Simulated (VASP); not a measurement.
# SnC2 (Pnnm) in VASP: a series of runs, part 2 of 2

VASP 6.6.1.

**3. Relaxation of cell and atoms, PBE**

This run uses another cell than the first one, of 14.34 Å³/atom.

The input, INCAR:

```
PREC = Accurate
ENCUT = 600
EDIFF = 1E-6
ISMEAR = 0
SIGMA = 0.1
LREAL = F
LASPH = T
NELM = 80
ALGO = Normal
ISIF = 3
LWAVE = F
LCHARG = F
GGA = PE
IBRION = 2
NSW = 90
EDIFFG = -0.04
```

The input, KPOINTS:

```
regular mesh
0
Gamma
  4 4 6
```

The input, POSCAR:

```
SnC2
1.0
    4.9876889098      0.0000000000      0.0000000000
    0.0000000000      5.1395576426      0.0000000000
    0.0000000000      0.0000000000      3.3570983047
Sn C
2 4
Direct
    0.5000000000      0.5000000000      0.5000000000
    0.0000000000      0.0000000000      0.0000000000
    0.2250000000      0.8250000000      0.5000000000
    0.7250000000      0.6750000000      0.0000000000
    0.7750000000      0.1750000000      0.5000000000
    0.2750000000      0.3250000000      0.0000000000
```

Potentials or basis: VASP PAW PBE potentials, release 64 (Sn_d, C).

Run with:

```bash
cat potpaw_PBE.64/Sn_d/POTCAR potpaw_PBE.64/C/POTCAR > POTCAR
mpirun -np 1 vasp_std > vasp.out
```

OUTCAR:

```text
PREC = Accurate
   ENCUT = 600
   EDIFF = 1E-6
   ISMEAR = 0
   LREAL = F
   LASPH = T
   NELM = 80
   ISIF = 3
   GGA = PE
   IBRION = 2
   NSW = 90
   EDIFFG = -0.04

 ion  position               nearest neighbor table
   1  0.500  0.500  0.500-   3 2.16   5 2.16   4 2.21   6 2.21   4 2.21   6 2.21
   2  0.000  0.000  0.000-   4 2.16   6 2.16   5 2.21   3 2.21   3 2.21   5 2.21
   3  0.225  0.825  0.500-   1 2.16   2 2.21   2 2.21
   4  0.725  0.675  0.000-   2 2.16   1 2.21   1 2.21
   5  0.775  0.175  0.500-   1 2.16   2 2.21   2 2.21
   6  0.275  0.325  0.000-   2 2.16   1 2.21   1 2.21

  LATTYP: Found a simple orthorhombic cell.
 ALAT       =     3.3570983047
 B/A-ratio  =     1.4857142857
 C/A-ratio  =     1.5309523809

  Lattice vectors:

 A1 = (   0.0000000000,   0.0000000000,   3.3570983047)
 A2 = (   4.9876889098,   0.0000000000,   0.0000000000)
 A3 = (   0.0000000000,   5.1395576426,   0.0000000000)

Analysis of symmetry for initial positions (statically):
=====================================================================
 Subroutine PRICEL returns:
 Original cell was already a primitive cell.

 Routine SETGRP: Setting up the symmetry group for a
 simple orthorhombic supercell.

 Subroutine GETGRP returns: Found  8 space group operations
 (whereof  4 operations were pure point group operations)
 out of a pool of  8 trial point group operations.

The static configuration has the point symmetry C_2h.
 The point group associated with its full space group is D_2h.

Analysis of symmetry for dynamics (positions and initial velocities):
=====================================================================
 Subroutine PRICEL returns:
 Original cell was already a primitive cell.

 Routine SETGRP: Setting up the symmetry group for a
 simple orthorhombic supercell.

 Subroutine GETGRP returns: Found  8 space group operations
 (whereof  4 operations were pure point group operations)
 out of a pool of  8 trial point group operations.

[... 144 lines left out ...]
  volume of cell :       86.06
 maximum number of plane-waves:      2910
 NGX is ok and might be reduce to    40
   NGX = 19   NGY = 21   NGZ = 13

--------------------------------------- Ionic step        1  -------------------------------------------

 number of electron      44.0000002 magnetization

 Free energy of the ion-electron system (eV)
  ---------------------------------------------------
  ext. energy  EPLUGINS =         0.00000000
  ---------------------------------------------------
  free energy    TOTEN  =       -28.02560689 eV

  energy without entropy =      -28.00805217  energy(sigma->0) =      -28.01682953

------------------------ aborting loop because EDIFF is reached ----------------------------------------

  FORCE on cell =-STRESS in cart. coord.  units (eV):
  Direction    XX          YY          ZZ          XY          YZ          ZX
  --------------------------------------------------------------------------------------
  -------------------------------------------------------------------------------------
  Total        3.1501376      4.7382592      8.0030038     -0.0000000      0.0000000      0.0000000
  in kB       58.6476950     88.2145523    148.9959440     -0.0000000      0.0000000      0.0000000
  external PRESSURE =      98.6193971 kB  Pullay stress =       0.0000000 kB
[... 101 lines left out ...]
  FREE ENERGIE OF THE ION-ELECTRON SYSTEM (eV)
  ---------------------------------------------------
  free  energy   TOTEN  =       -28.2725187756 eV

  energy  without entropy=      -28.2552075437  energy(sigma->0) =      -28.26386316

 E-fermi :  10.3161     XC(G=0): -11.8711

 val. band max:       10.2703036369   @ k =   0.5000   0.0000   0.1667
 cond. band min:      10.3247133980   @ k =   0.0000   0.2500   0.1667
 fundamental gap:      0.0544097611
 Fermi energy:        10.3160730882

 k-point     1 :       0.0000    0.0000    0.0000
  band No.  band energies     occupation
      1     -12.0864      2.00000
      2     -12.0706      2.00000
      3     -11.9041      2.00000
      4     -11.7359      2.00000
      5     -11.7157      2.00000
      6     -11.6156      2.00000
[... 685 lines left out ...]
     25      11.9292      0.00000
     26      11.9292      0.00000

 [... further k-points ...]

[... ionic steps 4 to 31 ...]

--------------------------------------- Ionic step       32  -------------------------------------------

 number of electron      44.0000045 magnetization

------------------------ aborting loop because EDIFF is reached ----------------------------------------
[... 75 lines left out ...]
--------------------------------------- Ionic step       34  -------------------------------------------

 number of electron      44.0000045 magnetization

 Free energy of the ion-electron system (eV)
  ---------------------------------------------------
  ext. energy  EPLUGINS =         0.00000000
  ---------------------------------------------------
  free energy    TOTEN  =       -37.46070227 eV

  energy without entropy =      -37.45165657  energy(sigma->0) =      -37.45617942

 E-fermi :   7.8427     XC(G=0): -10.8081

 val. band max:        7.8329830495   @ k =   0.0000   0.2500   0.0000
 cond. band min:       7.9009778866   @ k =   0.5000   0.0000   0.5000
 fundamental gap:      0.0679948371
 Fermi energy:         7.8426797703

 k-point     1 :       0.0000    0.0000    0.0000
  band No.  band energies     occupation
      1     -14.8800      2.00000
      2     -14.8777      2.00000
      3     -14.3067      2.00000
      4     -14.2694      2.00000
      5     -14.2554      2.00000
      6     -14.2342      2.00000
[... 720 lines left out ...]
  FREE ENERGIE OF THE ION-ELECTRON SYSTEM (eV)
  ---------------------------------------------------
  free  energy   TOTEN  =       -37.4607022746 eV

  energy  without entropy=      -37.4516565749  energy(sigma->0) =      -37.45617942

 reached required accuracy - stopping structural energy minimisation
```

OSZICAR:

```text
N       E                     dE             d eps       ncg     rms          rms(c)
DAV:   1     0.445056810291E+03    0.44506E+03   -0.23669E+04  1878   0.258E+03
DAV:   2     0.275911448658E+02   -0.41747E+03   -0.41188E+03  1984   0.598E+02
DAV:   3    -0.255786866651E+02   -0.53170E+02   -0.51739E+02  2212   0.187E+02
[... 337 lines left out ...]
DAV:   1    -0.374611245568E+02   -0.68722E-03   -0.19031E-02  2020   0.145E+00    0.113E-01
DAV:   2    -0.374608163251E+02    0.30823E-03   -0.92809E-04  2498   0.378E-01    0.614E-02
DAV:   3    -0.374606999390E+02    0.11639E-03   -0.27385E-04  2446   0.204E-01    0.128E-02
DAV:   4    -0.374607015618E+02   -0.16228E-05   -0.32446E-05  2204   0.490E-02    0.524E-03
DAV:   5    -0.374607022746E+02   -0.71278E-06   -0.16405E-06  1412   0.104E-02
  34 F= -.37460702E+02 E0= -.37456179E+02  d E =-.264706E-03
```

CONTCAR:

```text
SnC2
   1.00000000000000
     2.6235792059042655    0.0000000000000000    0.0000000000000000
     0.0000000000000001    6.0072915053863767    0.0000000000000000
     0.0000000000000000    0.0000000000000000    5.3304486599919008
  Sn              C
     2     4
Direct
     0.5000000000000000    0.5000000000000000    0.5000000000000000
     0.0000000000000000    0.0000000000000000    0.0000000000000000
     0.2526586588209027    0.9600148183924727    0.5000000000000000
     0.7526586588209029    0.5399851816075273    1.0000000000000000
     0.7473413411790971    0.0399851816075272    0.5000000000000000
     0.2473413411790973    0.4600148183924729    0.0000000000000000

  0.00000000E+00  0.00000000E+00  0.00000000E+00
  0.00000000E+00  0.00000000E+00  0.00000000E+00
  0.00000000E+00  0.00000000E+00  0.00000000E+00
  0.00000000E+00  0.00000000E+00  0.00000000E+00
  0.00000000E+00  0.00000000E+00  0.00000000E+00
  0.00000000E+00  0.00000000E+00  0.00000000E+00
```

Wall time 19 min (1 thread of Intel Xeon Platinum 8488C (Sapphire Rapids), shared host); peak memory 0.26 GiB.

What came out:

```
Free energy                           : -37.4607 eV
Relaxed volume                        : 14.00 Å³/atom
Relaxed cell                          : a = 2.624 Å, b = 6.007 Å, c = 5.330 Å, α = 90.00°, β = 90.00°, γ = 90.00°
Space group after relaxing (to 0.1 Å) : Pnnm (No. 58)
Energy gained by relaxing             : 1572.5 meV/atom
Ionic steps                           : 34
Pressure after relaxing               : 0.0 GPa
Largest force after relaxing          : 0.035 eV/Å
```

Forces in eV/Å, atoms in the order of the input:
```
Sn   0.000  0.000  0.000
Sn   0.000  0.000  0.000
C   -0.027  0.022  0.000
C   -0.027 -0.022  0.000
C    0.027 -0.022  0.000
C    0.027  0.022  0.000
```

Step by step:
| step | energy change (eV) | largest force (eV/Å) | pressure (GPa) | volume (Å³) |
| --- | --- | --- | --- | --- |
| 1 | 0.0000 | 0.3937 | 9.86 | 86.06 |
| 2 | -0.1833 | 0.3259 | -5.08 | 97.49 |
| 3 | -0.2469 | 0.3530 | -0.85 | 93.33 |
| 4 | -0.2883 | 0.3165 | -0.77 | 92.96 |
| 5 | -0.3868 | 0.4198 | -0.70 | 91.78 |
| 6 | -0.5983 | 0.9454 | -1.25 | 89.04 |
| 7 | -1.9970 | 1.1226 | -5.49 | 82.02 |
| 8 | -2.4208 | 17.4034 | 87.26 | 61.62 |
| 9 | -3.0712 | 0.6550 | -6.79 | 78.67 |
| 10 | -5.0323 | 1.6500 | 6.05 | 70.84 |
| 11 | -5.3818 | 6.6600 | 27.93 | 66.41 |
| 12 | -5.3500 | 3.5120 | 13.48 | 68.71 |
| 13 | -5.4579 | 5.0200 | 19.46 | 67.57 |
| 14 | -5.8498 | 4.3732 | 16.12 | 68.11 |
| 15 | -6.7808 | 2.7064 | 7.99 | 69.72 |
| 16 | -7.7994 | 0.1558 | -1.08 | 72.94 |
| 17 | -7.9320 | 2.4843 | -4.63 | 79.30 |
| 18 | -8.1389 | 1.4779 | -3.77 | 76.45 |
| 19 | -8.4935 | 1.9803 | -1.41 | 76.35 |
| 20 | -8.8149 | 2.5910 | 2.93 | 76.08 |
| 21 | -8.8254 | 2.7415 | 4.53 | 75.98 |
| 22 | -9.0994 | 1.6610 | 4.61 | 76.84 |
| 23 | -9.1465 | 1.1625 | 5.48 | 77.35 |
| 24 | -9.2928 | 1.0207 | 1.88 | 78.90 |
| 25 | -9.3194 | 1.1018 | -0.37 | 79.95 |
| 26 | -9.3719 | 0.2978 | -0.04 | 80.32 |
| 27 | -9.3769 | 0.3774 | 0.27 | 80.47 |
| 28 | -9.3941 | 0.2387 | 1.30 | 80.65 |
| 29 | -9.4028 | 0.0502 | 2.76 | 80.89 |
| 30 | -9.4143 | 0.1358 | 2.13 | 81.55 |
| 31 | -9.4291 | 0.4765 | 0.17 | 83.54 |
| 32 | -9.4345 | 0.1119 | -0.44 | 84.21 |
| 33 | -9.4348 | 0.0395 | -0.32 | 84.09 |
| 34 | -9.4351 | 0.0345 | -0.02 | 84.01 |

Final structure:
```xyz
6
Lattice="2.6236 0.0000 0.0000 0.0000 6.0073 0.0000 0.0000 0.0000 5.3304" Properties=species:S:1:pos:R:3 pbc="T T T"
Sn    1.3118    3.0036    2.6652
Sn    0.0000    0.0000    0.0000
C     0.6629    5.7671    2.6652
C     1.9747    3.2438    5.3304
C     1.9607    0.2402    2.6652
C     0.6489    2.7634    0.0000
```

Caveat: the highest band isn't always empty, so the run may have too few bands; a cell axis changed by over 15 % at a fixed basis, so the end point is rough; spin-orbit coupling is left out, which moves the levels of the heavy elements.

**4. Single point, PBE**

This run uses another cell than the first one, of 13.52 Å³/atom.

The input, INCAR:

```
ALGO = Normal ; EDIFF = 1E-6
ENCUT = 520 ; GGA = PE
ISIF = 2 ; ISMEAR = 0
LASPH = T ; LCHARG = F
LREAL = F ; LWAVE = F
NBANDS = 31 ; NELM = 100
PREC = Accurate ; SIGMA = 0.1
```

The input, KPOINTS:

```
k-points
0
Gamma
  10 8 12
```

The input, POSCAR:

```
SnC2
1.0
    4.3326953598      0.0000000000      0.0000000000
    0.0000000000      5.4296545536      0.0000000000
    0.0000000000      0.0000000000      3.4477882837
Sn C
2 4
Direct
    0.5000000000      0.5000000000      0.5000000000
    0.0000000000      0.0000000000      0.0000000000
    0.3795540768      0.9250407666      0.5000000000
    0.8795540768      0.5749592334      0.0000000000
    0.6204459232      0.0749592334      0.5000000000
    0.1204459232      0.4250407666      0.0000000000
```

Run with:

```bash
cat potpaw_PBE.64/Sn_d/POTCAR potpaw_PBE.64/C/POTCAR > POTCAR
mpirun -np 1 vasp_std > vasp.out
```

Wall time 4.7 min (1 thread of Intel Xeon Platinum 8488C (Sapphire Rapids), shared host); peak memory 0.48 GiB.

It converged, with:

| Quantity | Value |
| --- | --- |
| Free energy | -38.4108 eV |
| Pressure | 0.1 GPa |
| Largest force | 0.074 eV/Å |
| Band gap on the k mesh | zero (bands 22 and 23 overlap by 3.61 eV) |

Forces on the atoms (eV/Å):
```
Sn   0.000  0.000  0.000
Sn   0.000  0.000  0.000
C   -0.058 -0.046  0.000
C   -0.058  0.046  0.000
C    0.058  0.046  0.000
C    0.058 -0.046  0.000
```

Stress tensor (GPa, compression positive):
```
 0.23  0.00  0.00
 0.00  0.16  0.00
 0.00  0.00 -0.05
```

Levels at points of the mesh, in eV from the Fermi level:
| k point | band 19 | band 20 | band 21 | band 22 | band 23 | band 24 | band 25 | band 26 |
| --- | --- | --- | --- | --- | --- | --- | --- | --- |
| (0.00, 0.00, 0.00) | -3.98 | -2.69 | -2.31 | 2.74 | 3.36 | 3.41 | 3.59 | 4.02 |
| (0.50, 0.00, 0.00) | -2.79 | -2.79 | -0.34 | -0.34 | 1.51 | 1.51 | 3.72 | 3.72 |
| (0.00, 0.50, 0.00) | -2.78 | -2.78 | -2.24 | -2.24 | 3.32 | 3.32 | 3.57 | 3.57 |
| (0.50, 0.50, 0.00) | -2.65 | -2.65 | 0.13 | 0.13 | 1.09 | 1.09 | 2.10 | 2.10 |
| (0.00, 0.00, 0.50) | -4.26 | -4.26 | -1.53 | -1.53 | -0.49 | -0.49 | 3.09 | 3.09 |
| (0.50, 0.00, 0.50) | -4.91 | -4.91 | -2.18 | -2.18 | 2.46 | 2.46 | 5.44 | 5.44 |
| (0.00, 0.50, 0.50) | -3.10 | -3.10 | -1.34 | -1.34 | -0.70 | -0.70 | 1.27 | 1.27 |
| (0.50, 0.50, 0.50) | -3.24 | -3.24 | -1.34 | -1.34 | 1.43 | 1.43 | 3.77 | 3.77 |

Caveat: spin-orbit coupling is left out, which moves the levels of the heavy elements.

**5. Summary**

```csv
task,potentials or basis,cell,k mesh,cutoff (eV),gap on the mesh (eV),pressure (GPa),largest force (eV/Å)
single point,"VASP PAW PBE potentials, release 64 (Sn_d, C_h)","a = 4.337, b = 5.417, c = 3.489 Å, 6 atoms, atomic positions A",4 × 4 × 6,910,none,-0.1,0.02
relaxation of cell and atoms,"VASP PAW PBE potentials, release 64 (Sn_d, C)","relaxed from a = 4.988, b = 5.140, c = 3.357 Å, 6 atoms, atomic positions B",4 × 4 × 6,600,-,0.0,0.03
single point,"VASP PAW PBE potentials, release 64 (Sn_d, C)","a = 4.333, b = 5.430, c = 3.448 Å, 6 atoms, atomic positions A",10 × 8 × 12,520,none,0.1,0.07
```

Alike in all rows: level PBE; no spin polarisation; smearing gaussian 0.1 eV.

Caveats: some runs use coarse meshes; spin-orbit coupling is left out, which moves the levels of the heavy elements; the cutoff is under 1.25 times the usual one of these potentials, so pressure, stress and relaxed cells hold a basis-set (Pulay) error (at least some runs); the highest band isn't always empty, so the run may have too few bands (at least some runs); a cell axis changed by over 15 % at a fixed basis, so the end point is rough (at least some runs).

Total energies depend on the potentials used, so only differences within one code and one set of settings carry meaning.

Checking the settings:

There is a warning in the output of one of the VASP runs behind these results (SnC2, PBE, 4×4×6 mesh):

```
Your highest band is occupied at some k-points! Unless you are
performing a calculation for an insulator or semiconductor, without
unoccupied bands, you have included TOO FEW BANDS!! Please increase
the parameter NBANDS in file INCAR to ensure that the highest band
is unoccupied at all k-points. It is always recommended to include
a few unoccupied bands to accelerate the convergence of
molecular-dynamics runs (even for insulators or semiconductors),
since the presence of unoccupied bands improves wavefunction
prediction and helps to suppress 'band-crossings'.
```

With 26 bands the highest one wasn't always empty. A run without an empty band can't tell whether further states should be occupied, and if they should, its results are off.

The run was repeated with this line in the INCAR, and nothing else changed:

```
NBANDS = 37
```

The warning no longer appears.

|  | first run | second run |
| --- | --- | --- |
| energy per atom, σ → 0 (eV) | -6.2427 | -6.2426 |
| relaxed volume per atom (Å³) | 14.00 | 13.97 |
| relaxed length of the first cell vector (Å) | 2.624 | 2.623 |
| relaxed length of the second cell vector (Å) | 6.007 | 5.997 |
| relaxed length of the third cell vector (Å) | 5.330 | 5.328 |

Here the values hardly move, which could only be known by checking.

Both runs used VASP 6.6.1, the later one in a build with local bug fixes. The second took 36 min on one core of an Intel Xeon Platinum 8375C, on a shared host.
